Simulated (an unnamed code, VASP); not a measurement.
# AlP: VASP beside the unnamed code, part 2 of 2

One calculation is typed for both programs; each brings its own data sets. How far apart do they land? The cell is taken from a series of runs on this material, whose earlier steps may have relaxed, scaled, displaced or heated it; both programs get it as it stands.

VASP 6.6.1 and the unnamed code.

So far: Starting point; VASP: relaxation of cell and atoms, PBEsol; the unnamed code: relaxation of cell and atoms, PBEsol; Side by side; the unnamed code: dielectric response, LDA.

## (6) VASP: dielectric response, LDA

Level of this step: LDA; plane waves and PAW (Al, P) (VASP).

The same cell, functional (in two slightly different forms) and mesh now go to VASP, with its own data sets.

Contents of INCAR:

```
SYSTEM = AlP
PREC = Accurate
ENCUT = 400
EDIFF = 1E-08
NELM = 120
ISMEAR = 0
SIGMA = 0.01
LREAL = .FALSE.
ALGO = Normal
GGA = CA
NBANDS = 10
LORBIT = 11
LWAVE = .FALSE.
LCHARG = .FALSE.
ISIF = 2
LEPSILON = .TRUE.
LASPH = .TRUE.
GGA_COMPAT = .FALSE.
EFERMI = MIDGAP
KPAR = 2
```

Contents of POSCAR:

```
AlP
1.0
    0.0000000000      2.7317500000      2.7317500000
    2.7317500000      0.0000000000      2.7317500000
    2.7317500000      2.7317500000      0.0000000000
Al P
1 1
Direct
    0.0000000000      0.0000000000      0.0000000000
    0.2500000000      0.2500000000      0.2500000000
```

Contents of KPOINTS:

```
Automatic mesh
0
Gamma
7 7 7
0 0 0
```

PAW data sets: Al and P (LDA family, release 64).

Started as:

```bash
mpirun -np 2 vasp_std
```

Numbers of over 12 decimals in the logs are rounded to 6 here.

The program printed:

```text
[banner, memory and clock lines left out]
running    2 mpi-ranks, on    1 nodes
[...]
LDA part: xc-table for (Slater(with rela. corr.)+CA(PZ))
 , standard interpolation
 POSCAR, INCAR and KPOINTS ok, starting setup
[...]
entering main loop
       N       E                     dE             d eps       ncg     rms          rms(c)
DAV:   1     0.574154468804E+01    0.57415E+01   -0.26829E+03   416   0.486E+02
DAV:   2    -0.112606731638E+02   -0.17002E+02   -0.15942E+02   528   0.795E+01
DAV:   3    -0.118336486733E+02   -0.57298E+00   -0.57213E+00   514   0.151E+01
DAV:   4    -0.118381900549E+02   -0.45414E-02   -0.45410E-02   478   0.158E+00
[...]
DAV:  11    -0.114072874624E+02   -0.22371E-05   -0.45670E-06   476   0.122E-02    0.118E-02
DAV:  12    -0.114072872610E+02    0.20146E-06   -0.14134E-06   430   0.512E-03    0.219E-03
DAV:  13    -0.114072872518E+02    0.92018E-08   -0.59482E-08   454   0.136E-03
   1 F= -.11407287E+02 E0= -.11407287E+02  d E =0.000000E+00
[...]
RMM:  10    -0.948688561779E+00   -0.11362E-05    0.14132E-07  2065   0.127E-04    0.103E-04
RMM:  11    -0.948688346852E+00    0.21493E-06   -0.19676E-09  1552   0.467E-05    0.781E-06
 change of polarisation eV/A/(eV/A) component  2 :     0.603     1.773     0.271
 dielectric tensor                  component  2 :     2.678     8.869     1.205
 Linear response to external field, progress :
  Direction:   3
       N       E                     dE             d eps       ncg     rms          rms(c)
RMM:   1    -0.947668371170E+00   -0.94767E+00   -0.40875E+00  2910   0.334E+00
RMM:   2    -0.976848130062E+00   -0.29180E-01   -0.14724E-02  2068   0.670E-01    0.148E+00
RMM:   3    -0.916099360346E+00    0.60749E-01   -0.42972E-02  2075   0.900E-01    0.765E-01
RMM:   4    -0.933067462925E+00   -0.16968E-01   -0.27207E-02  2097   0.751E-01    0.204E-01
[...]
RMM:   9    -0.948687423322E+00   -0.41289E-05   -0.10770E-07  2228   0.661E-04    0.333E-04
RMM:  10    -0.948688559541E+00   -0.11362E-05    0.15291E-08  2077   0.127E-04    0.103E-04
RMM:  11    -0.948688343731E+00    0.21581E-06    0.69304E-10  1557   0.467E-05    0.781E-06
 change of polarisation eV/A/(eV/A) component  3 :     0.446     0.470     1.773
 dielectric tensor                  component  3 :     1.978     2.087     8.869
 Born effective charges drift removed
```

OUTCAR, selected parts (step 6):

```text
  Total       -0.3455474     -0.3455474     -0.3455474      0.0000000      0.0000000      0.0000000
  in kB      -13.5789229    -13.5789229    -13.5789229      0.0000000      0.0000000      0.0000000
  external PRESSURE =     -13.5789229 kB  Pullay stress =       0.0000000 kB

 POSITION                                       TOTAL-FORCE (eV/Angst)
 -----------------------------------------------------------------------------------
      0.00000      0.00000      0.00000        -0.000000     -0.000000     -0.000000
      1.36587      1.36587      1.36587         0.000000      0.000000      0.000000
 -----------------------------------------------------------------------------------
    total drift:                               -0.000000     -0.000000      0.000000

 MACROSCOPIC STATIC DIELECTRIC TENSOR (including local field effects in DFT)
 ------------------------------------------------------
           8.868783     0.000000    -0.000000
           0.000000     8.868783     0.000000
          -0.000000     0.000000     8.868783
 ------------------------------------------------------

[... 1 part as in an earlier step ...]

[... 1 further part left out ...]
```

## (7) Comparison

What differs besides the data sets and the points named for the pairs above, as far as they apply: the two LDA forms differ slightly; VASP's response is taken on the typed mesh, the unnamed code refines its own for the field response alone; the cutoff is 420 eV in the unnamed code and 400 eV in VASP; VASP's log shows a relativistic correction to its local exchange, the unnamed code's none. Total energies have different zeros and are not compared.

Both answers:

```tsv
quantity	unnamed code	VASP	difference
ε∞ xx	8.36	8.87	-5.76 %
ε∞ yy	8.36	8.87	-5.76 %
ε∞ zz	8.36	8.87	-5.76 %
```

## (8) VASP: dielectric response, PBE

The response to a field tests empty states and converges slowly with the mesh.

Changes to INCAR since step 6:

```diff
@@ -9,3 +9,3 @@
 ALGO = Normal
-GGA = CA
+GGA = PE
 NBANDS = 10
```

POSCAR is that of step 6.

KPOINTS is that of step 6.

The projector-augmented-wave data sets are Al and P (PBE family, release 64).

Started as:

```bash
mpirun -np 2 vasp_std
```

The program printed:

```text
[banner, memory and clock lines left out]
running    2 mpi-ranks, on    1 nodes
[...]
LDA part: xc-table for (Slater+PW92), standard interpolation
 POSCAR, INCAR and KPOINTS ok, starting setup
[...]
entering main loop
       N       E                     dE             d eps       ncg     rms          rms(c)
DAV:   1     0.677042599224E+01    0.67704E+01   -0.26465E+03   416   0.483E+02
DAV:   2    -0.101526243822E+02   -0.16923E+02   -0.15856E+02   528   0.793E+01
DAV:   3    -0.107141059674E+02   -0.56148E+00   -0.56065E+00   514   0.149E+01
DAV:   4    -0.107189298176E+02   -0.48239E-02   -0.48235E-02   478   0.162E+00
[...]
DAV:  14    -0.103685570072E+02    0.51007E-07   -0.21153E-08   450   0.811E-04    0.130E-03
DAV:  15    -0.103685569817E+02    0.25466E-07   -0.55193E-09   270   0.379E-04    0.281E-04
DAV:  16    -0.103685569778E+02    0.39064E-08   -0.60702E-10   212   0.148E-04
   1 F= -.10368557E+02 E0= -.10368557E+02  d E =0.000000E+00
 Linear response reoptimize wavefunctions to high precision
[...]
RMM:  11    -0.929558941624E+00    0.21330E-05   -0.30215E-08  2128   0.204E-04    0.565E-05
RMM:  12    -0.929560526905E+00   -0.15853E-05   -0.44399E-07  1621   0.494E-05    0.569E-06
 change of polarisation eV/A/(eV/A) component  2 :     0.561     1.696     0.253
 dielectric tensor                  component  2 :     2.490     8.527     1.121
 Linear response to external field, progress :
  Direction:   3
       N       E                     dE             d eps       ncg     rms          rms(c)
RMM:   1    -0.894503923265E+00   -0.89450E+00   -0.37265E+00  2906   0.330E+00
RMM:   2    -0.920544069420E+00   -0.26040E-01   -0.13765E-02  2069   0.657E-01    0.146E+00
RMM:   3    -0.872032531660E+00    0.48512E-01   -0.42775E-02  2054   0.934E-01    0.773E-01
RMM:   4    -0.902330245663E+00   -0.30298E-01   -0.28577E-02  2091   0.806E-01    0.231E-01
[...]
RMM:  10    -0.929561074290E+00    0.48074E-05   -0.19979E-07  2280   0.482E-04    0.383E-04
RMM:  11    -0.929558940668E+00    0.21336E-05   -0.46103E-08  2122   0.204E-04    0.564E-05
RMM:  12    -0.929560523123E+00   -0.15825E-05    0.12953E-07  1639   0.494E-05    0.568E-06
 change of polarisation eV/A/(eV/A) component  3 :     0.414     0.441     1.696
 dielectric tensor                  component  3 :     1.839     1.959     8.527
 Born effective charges drift removed
```

From OUTCAR (step 8):

```text
  Total        0.5129514      0.5129514      0.5129514     -0.0000000     -0.0000000      0.0000000
  in kB       20.1573736     20.1573736     20.1573736     -0.0000000     -0.0000000      0.0000000
  external PRESSURE =      20.1573736 kB  Pullay stress =       0.0000000 kB

 POSITION                                       TOTAL-FORCE (eV/Angst)
 -----------------------------------------------------------------------------------
      0.00000      0.00000      0.00000         0.000000     -0.000000      0.000000
      1.36587      1.36587      1.36587        -0.000000      0.000000     -0.000000
 -----------------------------------------------------------------------------------
    total drift:                                0.000000      0.000000      0.000000

 MACROSCOPIC STATIC DIELECTRIC TENSOR (including local field effects in DFT)
 ------------------------------------------------------
           8.526928     0.000000     0.000000
           0.000000     8.526928    -0.000000
           0.000000     0.000000     8.526928
 ------------------------------------------------------

[... 2 parts as in an earlier step ...]
```

## (9) the unnamed code: dielectric response, PBE

The same cell, functional and mesh now go to the unnamed code, which takes its cutoff from its data sets.

The cell is taken from a series of runs on this material, whose earlier steps may have relaxed, scaled, displaced or heated it; both programs get it as it stands.

Contents of input.yaml:

```yaml
crystal:
  lattice:
    - [0.0, 2.73175, 2.73175]
    - [2.73175, 0.0, 2.73175]
    - [2.73175, 2.73175, 0.0]
  atoms:
    - { symbol: Al, position: [0.0, 0.0, 0.0] }
    - { symbol: P, position: [0.25, 0.25, 0.25] }
kpoints:
  mp_grid: { grid: [7, 7, 7] }
scf:
  occupations: { method: fixed }
hamiltonian:
  xc: pbe
  pseudopotentials: { kind: paw, paw: { folder: soft_1 } }
dielectric: {}
```

Started as:

```bash
dft run input.yaml --threads 4 --pin off --max-ram 8192MiB --backend cpu --events-out ev --progress --plain --runs-dir out
```

The program printed:

```text
[...]
Crystal: 2 atoms, lattice volume = 40.771 Å³
Basis set: ecut = 420 eV, 821 PW (Γ), exchange–correlation on 54×54×54 points (8 copies of the dense FFT grid, shifted against one another)
Bands: 8, of which v1, the nominal top of the filled ones, is band 4 counted from 1 (3 counted from 0)
Symmetry: 24 space group operations
k-points: 64 of 343 (irreducible under 4 space group operations, time reversal used)
[...]
8.081570     0.000000    -0.000000
        0.000000     8.081570     0.000000
       -0.000000     0.000000     8.081570
  Born effective charges Z* (e; rows j = field, columns β = displacement):
    site 0:
         2.23006   -0.00000   -0.00000
        -0.00000    2.23006    0.00000
         0.00000    0.00000    2.23006
    site 1:
        -2.23006    0.00000    0.00000
         0.00000   -2.23006   -0.00000
        -0.00000   -0.00000   -2.23006
  Z* charge neutrality: 1.818e-4 e pre-enforcement
[...]
[key lines of the parts left out:]
SCF converged after 8 iterations
Free energy (F): -1294.436778 eV
Fermi energy:    5.015490 eV
```

The job ended after 14 s (4 threads of AMD EPYC (Zen 3), shared host; peak memory 0.39 GiB).

## (10) Side by side

Compared:

```tsv
quantity	unnamed code	VASP	difference
ε∞ xx	8.08	8.53	-5.22 %
ε∞ yy	8.08	8.53	-5.22 %
ε∞ zz	8.08	8.53	-5.22 %
```

## (11) Outcome

```yaml
difference_in_volume_relaxation_of_cell_and_atoms_pbesol: -0.046 %
difference_in_eps_infinity_xx_dielectric_response_lda: -5.8 %
difference_in_eps_infinity_xx_dielectric_response_pbe: -5.2 %
```

In words: The difference in ε∞ xx is -5.8 % (dielectric response, LDA), beyond the 5 % picked in this series as the mark of a large difference. What causes the difference of the dielectric response, LDA pair stays open here. What causes the difference of the dielectric response, PBE pair stays open here. How closely two codes agree says nothing of how well the functional describes the real material.

## Rerun: too coarse a k mesh for the dielectric tensor

The dielectric tensor of VASP's dielectric run in step 6 comes from a 7×7×7 mesh. It converges far more slowly with the k mesh than the energy does, because the transitions with the least energy weigh most and often lie in a small part of the zone. VASP doesn't warn of that, so only denser meshes can show it.

The rerun has a denser mesh.

KPOINTS:

```
Automatic mesh
0
Gamma
14 14 14
0 0 0
```

Before and after:

| run | k mesh | ε∞ xx |
| --- | --- | --- |
| first run | 7×7×7 | 8.869 |
| the same again | 7×7×7 | 8.869 |
| test | 11×11×11 | 8.397 |
| rerun | 14×14×14 | 8.368 |

The last step of the series changes these results by at most 0.029 in ε∞, which is about how well the rerun is converged in this setting. The first run was on 2 MPI ranks of Intel Xeon Platinum 8488C (Sapphire Rapids), shared host. The new runs used another build of VASP 6.6.1, on 2 MPI ranks of AMD EPYC (Zen 3) in a virtual machine, shared host.

The same test was made on these other runs of the study:

| run | quantity | first | rerun |
| --- | --- | --- | --- |
| PBE dielectric run (step 8), rerun on 14×14×14 | ε∞ xx | 8.527 | 8.107 |

ε∞ xx goes from 8.869 to 8.368 (-5.6 %). The new values replace the first ones. Whatever else rests on the first run is still printed as it gave it, and may be off too.

Beside the unnamed code, whose run is unchanged and keeps its own mesh (differences are the unnamed code less VASP):

| quantity | unnamed code | VASP, first | VASP, rerun | difference, first | difference, rerun |
| --- | --- | --- | --- | --- | --- |
| ε∞ xx, LDA dielectric run (step 6) | 8.358 | 8.869 | 8.368 | -0.511 | -0.011 |
| ε∞ xx, PBE dielectric run (step 8) | 8.082 | 8.527 | 8.107 | -0.445 | -0.026 |

The rerun lies closer to the unnamed code in every row, so VASP's set-up was at least part of the first difference there.

[Lines on the potential files, build, host, timing and source positions are cut from VASP's logs without a mark.]

[Logs are printed without paths, hosts, clocks, repeated set-up lines and the standing remarks that a program may print on its own settings, such as how far it seeks lower states.]

[Hosts, paths, dates, database ids (printed as entryN), source tags and the programs' standing remarks are cut or masked in the printed files.]

[VASP runs that did not converge can be left out without a line of their own.]
